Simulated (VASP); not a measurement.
# MgZn2O3 (P-3m1) in VASP: further runs

The runs below take MgZn2O3 through single point, with LDA.

All numbers are computed with VASP 6.6.1; they aren't measurements. Logs are shortened: lines on timing, memory, paths and dates and some standing lists are left out, and cuts for length are marked.

### 1 The cell of the first run

Symmetry: P-3m1, No. 164, trigonal system. Conventional cell: a = 3.053 Å, b = 3.053 Å, c = 7.452 Å, α = 90.00°, β = 90.00°, γ = 120.00°. Mg (site symmetry -3m) has 6 O at 2.13 Å within 2.8 Å. Within 2.9 Å of Zn (site symmetry 3m) lie 6 O at 2.16 to 2.17 Å. O (site symmetry 3m) has 3 Mg at 2.13 Å and 3 Zn at 2.17 Å within 2.8 Å. O (site symmetry -3m) has 6 Zn at 2.16 Å within 2.9 Å.

### 2 Single point, LDA

File INCAR:

```
PREC = Accurate ; ENCUT = 520
EDIFF = 1E-7 ; ISMEAR = 0
SIGMA = 0.01 ; LREAL = False
LASPH = True ; NELM = 80
ALGO = Normal ; ISIF = 2
LWAVE = False ; LCHARG = False
NBANDS = 31
```

File KPOINTS:

```
regular mesh
0
Gamma
  6 6 3
```

File POSCAR:

```
MgZn2O3
1.0
    3.0525990000      0.0000000000      0.0000000000
   -1.5263000000      2.6436280000      0.0000000000
    0.0000000000      0.0000000000      7.4520430000
Mg Zn O
1 2 3
Direct
    0.0000000000      0.0000000000      0.0000000000
    0.3333330000      0.6666670000      0.6684160000
    0.6666670000      0.3333330000      0.3315840000
    0.3333330000      0.6666670000      0.1607000000
    0.6666670000      0.3333330000      0.8393000000
    0.0000000000      0.0000000000      0.5000000000
```

Potentials or basis: VASP PAW LDA potentials, release 64 (Mg, Zn, O).

Run with:

```console
$ cat potpaw_LDA.64/Mg/POTCAR potpaw_LDA.64/Zn/POTCAR potpaw_LDA.64/O/POTCAR > POTCAR
$ mpirun -np 1 vasp_std > vasp.out
```

OUTCAR:

```text
PREC = Accurate
   ENCUT = 520
   EDIFF = 1E-7
   ISMEAR = 0
   LREAL = False
   LASPH = True
   NELM = 80
   ISIF = 2

 ion  position               nearest neighbor table
   1  0.000  0.000  0.000-   4 2.13   5 2.13   5 2.13   4 2.13   5 2.13   4 2.13   2 3.04   3 3.04
                             2 3.04   3 3.04   3 3.04   2 3.04
   2  0.333  0.667  0.668-   6 2.16   6 2.16   6 2.16   5 2.17   5 2.17   5 2.17   1 3.04   1 3.04
                             1 3.04
   3  0.667  0.333  0.332-   6 2.16   6 2.16   6 2.16   4 2.17   4 2.17   4 2.17   1 3.04   1 3.04
                             1 3.04
   4  0.333  0.667  0.161-   1 2.13   1 2.13   1 2.13   3 2.17   3 2.17   3 2.17
   5  0.667  0.333  0.839-   1 2.13   1 2.13   1 2.13   2 2.17   2 2.17   2 2.17
   6  0.000  0.000  0.500-   2 2.16   3 2.16   3 2.16   2 2.16   3 2.16   2 2.16

  LATTYP: Found a hexagonal cell.
 ALAT       =     3.0525990000
 C/A-ratio  =     2.4412125536

  Lattice vectors:

 A1 = (   3.0525990000,   0.0000000000,   0.0000000000)
 A2 = (  -1.5263000000,   2.6436280000,   0.0000000000)
 A3 = (   0.0000000000,   0.0000000000,   7.4520430000)

Analysis of symmetry for initial positions (statically):
=====================================================================
 Subroutine PRICEL returns:
 Original cell was already a primitive cell.

 Routine SETGRP: Setting up the symmetry group for a
 hexagonal supercell.

 Subroutine GETGRP returns: Found 12 space group operations
 (whereof 12 operations were pure point group operations)
 out of a pool of 24 trial point group operations.

The static configuration has the point symmetry D_3d.

Analysis of symmetry for dynamics (positions and initial velocities):
=====================================================================
 Subroutine PRICEL returns:
 Original cell was already a primitive cell.

 Routine SETGRP: Setting up the symmetry group for a
 hexagonal supercell.

 Subroutine GETGRP returns: Found 12 space group operations
 (whereof 12 operations were pure point group operations)
 out of a pool of 24 trial point group operations.

The dynamic configuration has the point symmetry D_3d.

 Subroutine INISYM returns: Found 12 space group operations
 (whereof 12 operations are pure point group operations),
 and found     1 'primitive' translations

----------------------------------------------------------------------------------------

[... 95 lines left out ...]
   NSW    =      0    number of steps for IOM
   IBRION =     -1    ionic relax: 0-MD 1-quasi-New 2-CG
   NFREE  =      0    steps in history (QN), initial steepest desc. (CG)
   ISIF   =      2    stress and relaxation
   ISYM   =      2    0-nonsym 1-usesym 2-fastsym
   POTIM  = 0.5000    time-step for ionic-motion
   TEBEG  =    0.0;   TEEND  =   0.0 temperature during run
   PSTRESS=    0.0 pullay stress
   NELECT =      44.0000    total number of electrons
   NUPDOWN=      -1.0000    fix difference up-down
   EMIN   =  10.00;   EMAX   =-10.00  energy-range for DOS
   EFERMI =   0.00;   METHOD = LEGACY
   ISMEAR =     0;   SIGMA  =   0.01  broadening in eV -4-tet -1-fermi 0-gaus
   EFERMI_NEDOS =   21; number of points for ismear=-14 and -15
   IALGO  =     38    algorithm
   IMIX   =      4    mixing-type and parameters
     AMIX     =   0.40;   BMIX     =  1.00
     AMIX_MAG =   1.60;   BMIX_MAG =  1.00
  volume/ion in A,a.u.               =      10.02        67.64
  Fermi-wavevector in a.u.,A,eV,Ry     =   1.475176  2.787679 29.608249  2.176145
  Thomas-Fermi vector in A             =   2.589857
   LORBIT       =      0    0 simple, 1 ext, 2 COOP (PROOUT), +10 PAW based schemes
   GGA     = CA    functional components
   LHFCALC =     F    Hartree Fock is set to
   AEXX    =    0.0000 exact exchange contribution
   IVDW    =     0    specifies the selected vdW correction
   LEPSILON=     F    determine dielectric tensor
   LRPA    =     F    only Hartree local field effects (RPA)
 non-spin polarized calculation
 Gauss-broadening in eV      SIGMA  =   0.01
  energy-cutoff  :      520.00
  volume of cell :       60.14
 maximum number of plane-waves:      1636
 NGX is ok and might be reduce to    24
   NGX = 11   NGY = 11   NGZ = 27

 number of electron      44.0000041 magnetization

 Free energy of the ion-electron system (eV)
  ---------------------------------------------------
  ext. energy  EPLUGINS =         0.00000000
  ---------------------------------------------------
  free energy    TOTEN  =       -34.06099479 eV

  energy without entropy =      -34.06099479  energy(sigma->0) =      -34.06099479

 E-fermi :   2.3805     XC(G=0): -12.1986

 val. band max:        2.2914463424   @ k =   0.0000   0.0000   0.0000
 cond. band min:       3.9592447333   @ k =   0.0000   0.0000   0.0000
 fundamental gap:      1.6677983910
 Fermi energy:         2.3805317978

 k-point     1 :       0.0000    0.0000    0.0000
  band No.  band energies     occupation
      1     -15.3758      2.00000
      2     -14.4830      2.00000
      3     -14.3480      2.00000
      4      -3.8695      2.00000
      5      -3.0737      2.00000
      6      -3.0007      2.00000
[... 567 lines left out ...]
     30      13.2684      0.00000
     31      13.4456      0.00000

------------------------ aborting loop because EDIFF is reached ----------------------------------------

  FORCE on cell =-STRESS in cart. coord.  units (eV):
  Direction    XX          YY          ZZ          XY          YZ          ZX
  --------------------------------------------------------------------------------------
  -------------------------------------------------------------------------------------
  Total       -5.0513150     -5.0513139     -5.1527177      0.0000010      0.0000000      0.0000000
  in kB     -134.5766094   -134.5765807   -137.2781698      0.0000255      0.0000000      0.0000000
  external PRESSURE =    -135.4771200 kB  Pullay stress =       0.0000000 kB

 VOLUME and BASIS-vectors are now :
 -----------------------------------------------------------------------------
  energy-cutoff  :      520.00
  volume of cell :       60.14
      direct lattice vectors                 reciprocal lattice vectors
     3.052599000  0.000000000  0.000000000     0.327589703  0.189134085  0.000000000
    -1.526300000  2.643628000  0.000000000     0.000000000  0.378268047  0.000000000
     0.000000000  0.000000000  7.452043000     0.000000000  0.000000000  0.134191389

 POSITION                                       TOTAL-FORCE (eV/Angst)
 -----------------------------------------------------------------------------------
      0.00000      0.00000      0.00000        -0.000000      0.000000     -0.000000
     -0.00000      1.76242      4.98106         0.000000     -0.000000      0.044003
      1.52630      0.88121      2.47098         0.000000      0.000000     -0.044003
     -0.00000      1.76242      1.19754        -0.000000      0.000000      0.117568
      1.52630      0.88121      6.25450         0.000000     -0.000000     -0.117568
      0.00000      0.00000      3.72602        -0.000000      0.000000     -0.000000
 -----------------------------------------------------------------------------------
    total drift:                               -0.000000     -0.000000      0.000000

  FREE ENERGIE OF THE ION-ELECTRON SYSTEM (eV)
  ---------------------------------------------------
  free  energy   TOTEN  =       -34.0609947867 eV

  energy  without entropy=      -34.0609947867  energy(sigma->0) =      -34.06099479
```

stdout:

```text
POSCAR found type information on POSCAR MgZnO
 POSCAR found :  3 types and       6 ions
 scaLAPACK will be used
 LDA part: xc-table for (Slater(with rela. corr.)+CA(PZ))
 , standard interpolation
 POSCAR, INCAR and KPOINTS ok, starting setup
 FFT: planning ... GRIDC
 FFT: planning ... GRID_SOFT
 FFT: planning ... GRID
 WAVECAR not read
 entering main loop
```

It took 13 s on 1 thread of Intel Xeon 6975P-C (Granite Rapids), shared host; peak memory 0.17 GiB.

Results:

| Item | Value |
| --- | --- |
| Free energy | -34.0610 eV |
| Pressure | -13.5 GPa |
| Largest force | 0.118 eV/Å |
| Band gap on the k mesh | 1.67 eV, direct |

Forces in eV/Å, atoms in the order of the input:
```
Mg   0.000  0.000  0.000
Zn   0.000  0.000  0.044
Zn   0.000  0.000 -0.044
O    0.000  0.000  0.118
O    0.000  0.000 -0.118
O    0.000  0.000  0.000
```

Stress tensor (GPa, compression positive):
```
-13.46   0.00   0.00
  0.00 -13.46   0.00
  0.00   0.00 -13.73
```

Levels at points of the mesh, in eV from the valence-band top:
```csv
k point,band 20,band 21,band 22,band 23,band 24,band 25
"(0.00, 0.00, 0.00)",-0.83,0.00,0.00,1.67,5.32,5.49
"(0.50, 0.00, 0.00)",-1.08,-0.74,-0.33,4.90,6.78,7.09
```

LDA gaps usually lie below the measured ones, often by a third to a half.

### 3 Single point, LDA

File INCAR:

```
PREC = Accurate ; ENCUT = 600
EDIFF = 1E-6 ; ISMEAR = 0
SIGMA = 0.01 ; LREAL = False
LASPH = True ; NELM = 120
ALGO = Normal ; ISIF = 2
LWAVE = False ; LCHARG = False
NBANDS = 35 ; GGA_COMPAT = False
```

KPOINTS is that of step 2.

POSCAR is that of step 2.

Potentials or basis: VASP PAW LDA potentials, release 64 (Mg_sv, Zn, O).

Run with:

```console
$ cat potpaw_LDA.64/Mg_sv/POTCAR potpaw_LDA.64/Zn/POTCAR potpaw_LDA.64/O/POTCAR > POTCAR
$ mpirun -np 1 vasp_std > vasp.out
```

It took 27 s on 1 thread of Intel Xeon Platinum 8559C (Emerald Rapids), shared host; peak memory 0.17 GiB.

Results (log left out):

| Item | Value |
| --- | --- |
| Free energy | -33.8122 eV |
| Pressure | -13.0 GPa |
| Largest force | 0.187 eV/Å |
| Band gap on the k mesh | 1.67 eV, direct |

Forces in eV/Å, atoms in the order of the input:
```
Mg   0.000  0.000  0.000
Zn   0.000  0.000  0.013
Zn   0.000  0.000 -0.013
O    0.000  0.000  0.187
O    0.000  0.000 -0.187
O    0.000  0.000  0.000
```

Stress tensor (GPa, compression positive):
```
-12.87   0.00   0.00
  0.00 -12.87   0.00
  0.00   0.00 -13.13
```

Levels at points of the mesh, in eV from the valence-band top:
| k point | band 22 | band 23 | band 24 | band 25 | band 26 | band 27 | band 28 | band 29 | band 30 | band 31 |
| --- | --- | --- | --- | --- | --- | --- | --- | --- | --- | --- |
| (0.00, 0.00, 0.00) | -0.87 | -0.83 | -0.83 | 0.00 | 0.00 | 1.67 | 5.32 | 5.50 | 10.13 | 11.04 |
| (0.50, 0.00, 0.00) | -2.23 | -1.56 | -1.08 | -0.73 | -0.33 | 4.90 | 6.78 | 7.09 | 8.68 | 10.02 |

Caveat: the cutoff is under 1.25 times the usual one of these potentials, so pressure, stress and relaxed cells hold a basis-set (Pulay) error. LDA gaps usually lie below the measured ones, often by a third to a half.

Refining the calculation:

There is a fault in the input of one of the VASP runs behind these results (MgZn2O3, LDA, 6×6×3 mesh, Mg_sv). ENCUT = 600 eV leaves little margin over the default cutoff (ENMAX) of the Mg_sv potential. An incomplete basis shows most in the stress, where it acts as a false pressure (Pulay stress), and so also in a relaxed cell. The usual choice for stresses is about 1.3 times the largest ENMAX.

So the calculation was run again with this line in the INCAR, all else as before:

```
ENCUT = 650
```

|  | first run | second run |
| --- | --- | --- |
| pressure (GPa) | -12.96 | -13.11 |
| gap on the k mesh (eV) | 1.67 | 1.67 |
| largest force on an atom (eV/Å) | 0.187 | 0.184 |

Here the values hardly move, which could only be known by checking.

Both runs used VASP 6.6.1, the later one in a build with local bug fixes that don't change this comparison. The second took 48 s on one core of an Intel Xeon Platinum 8375C, on a shared host.
